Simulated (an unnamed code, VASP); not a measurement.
# Cross-check of CsSnI3 between VASP and the unnamed code, part 2 of 2

Aim: how closely do two programs agree when they are given the same cell, functional and k mesh? The cell is taken from a series of runs on this material, whose earlier steps may have relaxed, scaled, displaced or heated it; both programs get it as it stands.

VASP 6.6.1 and the unnamed code.

So far: The starting structure; the unnamed code: G0W0 gap, r2SCAN.

## (3) VASP: G0W0 gap, r2SCAN

Level of this step: G0W0 on r2SCAN; plane waves and PAW (Cs_sv_GW, Sn_d_GW, I_GW) (VASP).

The same cell, functional and mesh now go to VASP, with its own data sets.

Lines of VASP's logs that name or quote its potential files are left out.

The run reads the wave functions of an earlier VASP run, which isn't shown here.

Input file INCAR:

```
SYSTEM = CsSnI3
PREC = Accurate
ENCUT = 300
ISMEAR = 0
SIGMA = 0.01
LREAL = .FALSE.
METAGGA = R2SCAN
LASPH = .TRUE.
NBANDS = 586
ALGO = EVGW0
NELMGW = 1
ENCUTGW = 100
NOMEGA = 64
PRECFOCK = Fast
NBANDSGW = 30
LWAVE = .FALSE.
LCHARG = .FALSE.
```

Input file POSCAR:

```
CsSnI3
1.0
    6.2862280000      0.0000000000      0.0000000000
    0.0000000000      6.2862280000      0.0000000000
    0.0000000000      0.0000000000      6.2862280000
Cs Sn I
1 1 3
Direct
    0.5000000000      0.5000000000      0.5000000000
    0.0000000000      0.0000000000      0.0000000000
    0.5000000000      0.0000000000      0.0000000000
    0.0000000000      0.0000000000      0.5000000000
    0.0000000000      0.5000000000      0.0000000000
```

Input file KPOINTS:

```
Automatic mesh
0
Gamma
2 2 2
0 0 0
```

PAW data sets: Cs_sv_GW, Sn_d_GW and I_GW (PBE family, release 64).

Launch:

```bash
export OMP_NUM_THREADS=3
mpirun -np 1 vasp_std
```

Numbers of over 12 decimals in the logs are rounded to 6 here.

The program printed:

```text
[banner, memory and clock lines left out]
running    1 mpi-ranks, on    1 nodes
 distrk:  each k-point on    1 cores,    1 groups
 distr:  one band on    1 cores,    1 groups
 Offloading initialized ...    1 GPUs detected
 POSCAR found type information on POSCAR CsSnI
 POSCAR found :  3 types and       5 ions
|                                                                             |
|               ----> ADVICE to this user running VASP <----                  |
|                                                                             |
|     You enforced a specific xc type in the INCAR file but a different       |
|     [... a line on the potential file left out ...]
|     I HOPE YOU KNOW WHAT YOU ARE DOING!                                     |
|                                                                             |

|                                                                             |
|           W    W    AA    RRRRR   N    N  II  N    N   GGGG   !!!           |
|           W    W   A  A   R    R  NN   N  II  NN   N  G    G  !!!           |
|           W    W  A    A  R    R  N N  N  II  N N  N  G       !!!           |
|           W WW W  AAAAAA  RRRRR   N  N N  II  N  N N  G  GGG   !            |
|           WW  WW  A    A  R   R   N   NN  II  N   NN  G    G                |
|           W    W  A    A  R    R  N    N  II  N    N   GGGG   !!!           |
|                                                                             |
|     The default for ENCUTGWSOFT is different in this version of VASP.       |
|     please manually set ENCUTGWSOFT =100 in the INCAR file.                 |
|                                                                             |

 LDA part: xc-table for (None), standard interpolation
 found WAVECAR, reading the header
 POSCAR, INCAR and KPOINTS ok, starting setup
 FFT: planning ... GRIDC
 FFT: planning ... GRID_SOFT
 FFT: planning ... GRID
 reading WAVECAR
 the WAVECAR file was read successfully
 initial charge from wavefunction

 The Fermi energy was updated, please check that it is located mid-gap
 values below the HOMO (VB) or above the LUMO (CB) will cause erroneous energies
 E-fermi :   2.5761

 calculate exact exchange contribution
 the WAVEDER file was read successfully
energies w=
    0.000    0.000    0.260    0.000    0.519    0.000    0.777    0.000
    1.033    0.000    1.287    0.000    1.538    0.000    1.786    0.000
    2.031    0.000    2.273    0.000    2.511    0.000    2.746    0.000
    2.978    0.000    3.206    0.000    3.432    0.000    3.655    0.000
    3.876    0.000    4.095    0.000    4.312    0.000    4.528    0.000
    4.744    0.000    4.959    0.000    5.175    0.000    5.391    0.000
    5.609    0.000    5.829    0.000    6.051    0.000    6.277    0.000
    6.508    0.000    6.742    0.000    6.983    0.000    7.230    0.000
    7.485    0.000    7.749    0.000    8.023    0.000    8.309    0.000
    8.608    0.000    8.923    0.000    9.254    0.000    9.607    0.000
    9.982    0.000   10.383    0.000   10.815    0.000   11.283    0.000
   11.791    0.000   12.348    0.000   12.962    0.000   13.644    0.000
   14.407    0.000   15.268    0.000   16.249    0.000   17.379    0.000
   18.695    0.000   20.249    0.000   22.114    0.000   24.392    0.000
   27.238    0.000   30.893    0.000   35.756    0.000   42.531    0.000
   52.607    0.000   69.135    0.000  101.140    0.000  189.137    0.000
 responsefunction array rank=     587
 LDA part: xc-table for (None), standard interpolation

 allocating  64 responsefunctions rank=   587
 shmem allocating  64 responsefunctions rank=   587
 response function shared by NCSHMEM nodes    1
 Doing            64  frequencies on each core in blocks of            64
NQ=   1    0.0000    0.0000    0.0000,
|.........|.........|.........|.........|.........|.........|.........|.........
 performed        339000 updates of chi_q(r,r)
 total number of BLAS operations        934.93 Gflops
NQ=   2    0.5000    0.0000    0.0000,
|.........|.........|.........|.........|.........|.........|.........|.........
 performed        818000 updates of chi_q(r,r)
 total number of BLAS operations       2253.05 Gflops
NQ=   3    0.5000    0.5000    0.0000,
|.........|.........|.........|.........|.........|.........|.........|.........
 performed       1297000 updates of chi_q(r,r)
 total number of BLAS operations       3422.64 Gflops
NQ=   4    0.5000    0.5000    0.5000,
|.........|.........|.........|.........|.........|.........|.........|.........
 performed       1636000 updates of chi_q(r,r)
 total number of BLAS operations       4249.41 Gflops
 resolving degeneracies of screened two electron integrals

 calculate QP shifts <psi_nk| G(iteration)W_0 |psi_nk>: iteration 1
 entering main loop
```

Parts of OUTCAR (step 3):

```text
ion  position               nearest neighbor table
   1  0.500  0.500  0.500-
   2  0.000  0.000  0.000-   3 3.14   4 3.14   5 3.14   4 3.14   5 3.14   3 3.14
   3  0.500  0.000  0.000-   2 3.14   2 3.14
   4  0.000  0.000  0.500-   2 3.14   2 3.14
   5  0.000  0.500  0.000-   2 3.14   2 3.14

  LATTYP: Found a simple cubic cell.
 ALAT       =     6.2862280000

 Subroutine GETGRP returns: Found 48 space group operations
 (whereof 48 operations were pure point group operations)

The static configuration has the point symmetry O_h .

 Found      4 irreducible k-points:

   k-points           NKPTS =      4   k-points in BZ     NKDIM =      8   number of bands    NBANDS=    586

   dimension x,y,z NGX =    36 NGY =   36 NGZ =   36
   dimension x,y,z NGXF=    72 NGYF=   72 NGZF=   72

   ENCUT  =  300.0 eV  22.05 Ry    4.70 a.u.   8.88  8.88  8.88*2*pi/ulx,y,z

   NELECT =      44.0000    total number of electrons

  energy-cutoff  :      300.00
  volume of cell :      248.41
      direct lattice vectors                 reciprocal lattice vectors
     6.286228000  0.000000000  0.000000000     0.159077908  0.000000000  0.000000000
     0.000000000  6.286228000  0.000000000     0.000000000  0.159077908  0.000000000
     0.000000000  0.000000000  6.286228000     0.000000000  0.000000000  0.159077908

 k-points in reciprocal lattice and weights: Automatic mesh
   0.00000000  0.00000000  0.00000000       0.125
   0.50000000  0.00000000  0.00000000       0.375
   0.50000000  0.50000000  0.00000000       0.375
   0.50000000  0.50000000  0.50000000       0.125

 E-fermi :   2.5761

 QP shifts <psi_nk| G(iteration)W_0 |psi_nk>: iteration 1
 for sc-GW calculations column KS-energies equals QP-energies in previous step
 and V_xc(KS)=  KS-energies - (<T + V_ion + V_H > + <T+V_H+V_ion>^1  + <V_x>^1)
 k-point   1 :       0.0000    0.0000    0.0000
  band No.  KS-energies  QP-energies   sigma(KS)   V_xc(KS)     V^pw_x(r,r')   Z            occupation Imag(sigma)
    ...
     19       0.0479      -0.5675     -11.8681     -11.0103     -13.9998       0.7174       2.0000       0.1338
     20       0.1841      -0.3719     -12.0146     -11.2445     -14.0420       0.7220       2.0000       0.1311
     21       0.1841      -0.3719     -12.0146     -11.2445     -14.0420       0.7220       2.0000       0.1311
     22       0.1841      -0.3719     -12.0146     -11.2445     -14.0420       0.7220       2.0000       0.1311
     23       5.0801       4.8754      -5.8009      -5.5394      -2.3284       0.7828       0.0000      -0.0947
     24       5.9492       5.9228      -5.8828      -5.8490      -2.4688       0.7808       0.0000      -0.0945
     25       5.9492       5.9228      -5.8828      -5.8490      -2.4688       0.7808       0.0000      -0.0945
     26       6.3190       6.3073      -6.7512      -6.7360      -3.1170       0.7686       0.0000      -0.1029
    ...

 k-point   2 :       0.5000    0.0000    0.0000
  band No.  KS-energies  QP-energies   sigma(KS)   V_xc(KS)     V^pw_x(r,r')   Z            occupation Imag(sigma)
    ...
     19      -0.0969      -0.7194     -11.5816     -10.7160     -13.6960       0.7192       2.0000       0.1335
     20       0.0791      -0.5043     -11.8702     -11.0605     -13.9384       0.7204       2.0000       0.1319
     21       0.0791      -0.5043     -11.8702     -11.0605     -13.9384       0.7204       2.0000       0.1319
     22       0.7270       0.2885     -12.2883     -11.6867     -13.7864       0.7289       2.0000       0.1330
     23       3.5969       3.7186      -9.4541      -9.6191      -5.6713       0.7373       0.0000      -0.0815
     24       6.5770       6.5290      -6.6190      -6.5569      -3.0441       0.7729       0.0000      -0.1009
     25       6.7297       6.5489      -5.9870      -5.7526      -2.4329       0.7713       0.0000      -0.1033
     26       6.8467       6.9578     -10.2535     -10.4065      -5.8369       0.7262       0.0000      -0.2049
    ...

 k-point   3 :       0.5000    0.5000    0.0000
  band No.  KS-energies  QP-energies   sigma(KS)   V_xc(KS)     V^pw_x(r,r')   Z            occupation Imag(sigma)
    ...
     19      -0.2391      -0.8776     -11.5602     -10.6685     -13.7242       0.7161       2.0000       0.1364
     20      -0.2035      -0.6635     -12.2963     -11.6529     -14.3440       0.7149       2.0000       0.1474
     21       0.6125       0.0384     -12.2149     -11.4273     -14.2077       0.7291       2.0000       0.1258
     22       1.5083       1.0848     -12.2702     -11.6986     -13.4057       0.7408       2.0000       0.1251
     23       3.2930       3.3973      -9.4405      -9.5814      -5.7453       0.7406       0.0000      -0.0758
     24       3.2930       3.3973      -9.4405      -9.5814      -5.7453       0.7406       0.0000      -0.0758
     25       6.5253       6.6325     -10.0537     -10.1982      -5.8367       0.7420       0.0000      -0.1806
     26       7.1400       7.1283      -6.2669      -6.2517      -2.6213       0.7742       0.0000      -0.1023
    ...

 k-point   4 :       0.5000    0.5000    0.5000
  band No.  KS-energies  QP-energies   sigma(KS)   V_xc(KS)     V^pw_x(r,r')   Z            occupation Imag(sigma)
    ...
     19       0.6261       0.0532     -12.2417     -11.4555     -14.2361       0.7286       2.0000       0.1258
     20       0.6261       0.0532     -12.2417     -11.4555     -14.2361       0.7286       2.0000       0.1258
     21       0.6261       0.0532     -12.2417     -11.4555     -14.2361       0.7286       2.0000       0.1258
     22       2.2687       1.8629     -12.3419     -11.7987     -13.1839       0.7471       2.0000       0.1184
     23       2.8836       2.9650      -9.1541      -9.2636      -5.5089       0.7435       0.0000      -0.0713
     24       2.8836       2.9650      -9.1541      -9.2636      -5.5089       0.7435       0.0000      -0.0713
     25       2.8836       2.9650      -9.1541      -9.2636      -5.5089       0.7435       0.0000      -0.0713
     26       5.9233       5.7614      -5.9466      -5.7383      -2.4168       0.7772       0.0000      -0.0998
    ...
```

## (4) Side by side

Known differences besides the potentials themselves: VASP keeps PBE cores, the unnamed code makes them for the functional; fixed occupations in the unnamed code, narrow Gaussian smearing in VASP; the data sets hold 74 valence electrons in the unnamed code (on its PAW soft_1 files) and 44 in VASP; the cutoff is 500 eV in the unnamed code and 300 eV in VASP; the unnamed code integrates over frequency by contour deformation, VASP on a grid of NOMEGA points; the unnamed code's G0W0 levels solve the quasiparticle equation, VASP's are linearised. Total energies have different zeros and are not compared.

The two programs side by side:

```tsv
quantity	unnamed code	VASP	difference
G0W0 gap on the mesh (eV)	1.07	1.10	-0.04
Kohn-Sham gap under it (eV)	0.60	0.61	-0.02
```

## (5) Summary of results

| Item | Value |
| --- | --- |
| difference in G0W0 gap on the mesh (G0W0 gap, r2SCAN) | -0.036 eV |

The difference in G0W0 gap on the mesh is -0.036 eV (G0W0 gap, r2SCAN). The data sets hold unlike numbers of valence electrons (74 in the unnamed code and 44 in VASP), so part of the differences comes from the potentials. Such differences can come from data sets, numerical settings and the points named under the comparisons, not from the functional's error against experiment.

## Going back to the frequency grid

VASP gave no warning about it, but the frequency grid of VASP's run of step 3 is coarse. The input set NOMEGA = 64 and nothing else about the grid, which reaches 189 eV with a spacing of 0.40 eV near 10 eV. A coarse grid also brings a wide broadening, because the default CSHIFT goes as OMEGAMAX/NOMEGA, and that shifts the quasiparticle levels.

The cure is more frequencies, with the end of the grid's dense part (OMEGAMAX) set by hand. CSHIFT is fixed as well, or the broadening would change with every grid. After a fresh ground state and empty bands, the GW step runs with these changes:

```diff
-NBANDS = 586
+NBANDS = 588
-NOMEGA = 64
+NOMEGA = 384
+MAXMEM = 1400
+OMEGAMAX = 30
+CSHIFT = 0.2
```

MAXMEM only caps each rank's memory. NBANDS is rounded up to a multiple of the ranks. Started by `mpirun -np 14 vasp_std`, it gives these band edges in OUTCAR:

```text
 k-point   4 :       0.5000    0.5000    0.5000
  band No.  KS-energies  QP-energies   sigma(KS)   V_xc(KS)     V^pw_x(r,r')   Z            occupation Imag(sigma)
    ...
     22       2.2687       1.9004     -12.2977     -11.7987     -13.1839       0.7380       2.0000       0.0354
     23       2.8836       2.9572      -9.1634      -9.2636      -5.5089       0.7346       0.0000      -0.0637
```

All runs of the test:

| run | NOMEGA | OMEGAMAX (eV) | CSHIFT (eV) | spacing near 10 eV (eV) | gap (eV) |
| --- | --- | --- | --- | --- | --- |
| first run | 64 | default | default | 0.40 | 1.102 |
| the same again | 64 | default | default | 0.40 | 1.102 |
| test | 192 | 30 | 0.4 | 0.24 | 1.095 |
| test | 192 | 30 | 0.2 | 0.24 | 1.061 |
| rerun | 384 | 30 | 0.2 | 0.15 | 1.057 |
| test | 384 | 30 | 0.1 | 0.15 | 1.051 |

Doubling the grid from 192 to 384 points moves the gap by 4 meV. Halving the broadening from 0.4 to 0.2 eV moves it by 33 meV, and halving it again by 6 meV. The rerun is thus converged in the frequency integration to about 0.02 eV. Differences are taken before rounding. The first run was on 1 × NVIDIA H100 80GB HBM3 (shared with other runs) with 1 MPI rank × 3 threads of AMD EPYC 7R13 (Zen 3), shared host. The new runs used another build of VASP 6.6.1, on 14 MPI ranks of AMD EPYC (Zen 3) in a virtual machine, shared host.

The quasiparticle gap on this mesh is 1.06 eV, not 1.10 eV: the first grid put it 0.05 eV (4 %) too high. The GW correction to the starting gap is +0.44 eV in place of +0.49 eV. Any other number that rests on VASP's first quasiparticle levels is still that of the coarse grid. The reruns keep the bands, response cutoff and k mesh of the first, so they say nothing about convergence in those.

Beside the unnamed code, whose run is unchanged:

| quantity (eV) | unnamed code | VASP, first | VASP, rerun | difference, first | difference, rerun |
| --- | --- | --- | --- | --- | --- |
| G0W0 gap | 1.07 | 1.10 | 1.06 | -0.04 | +0.01 |

The two programs' G0W0 gaps were 0.04 eV apart, and now are 0.01 eV apart. Most of the first difference came from VASP's frequency grid.

[Lines on the potential files, build, host, timing and source positions are cut from VASP's logs without a mark.]

[Logs are printed without paths, hosts, clocks, repeated set-up lines and the standing remarks that a program may print on its own settings, such as how far it seeks lower states.]

[Hosts, paths, dates, database ids (printed as entryN), source tags and the programs' standing remarks are cut or masked in the printed files.]
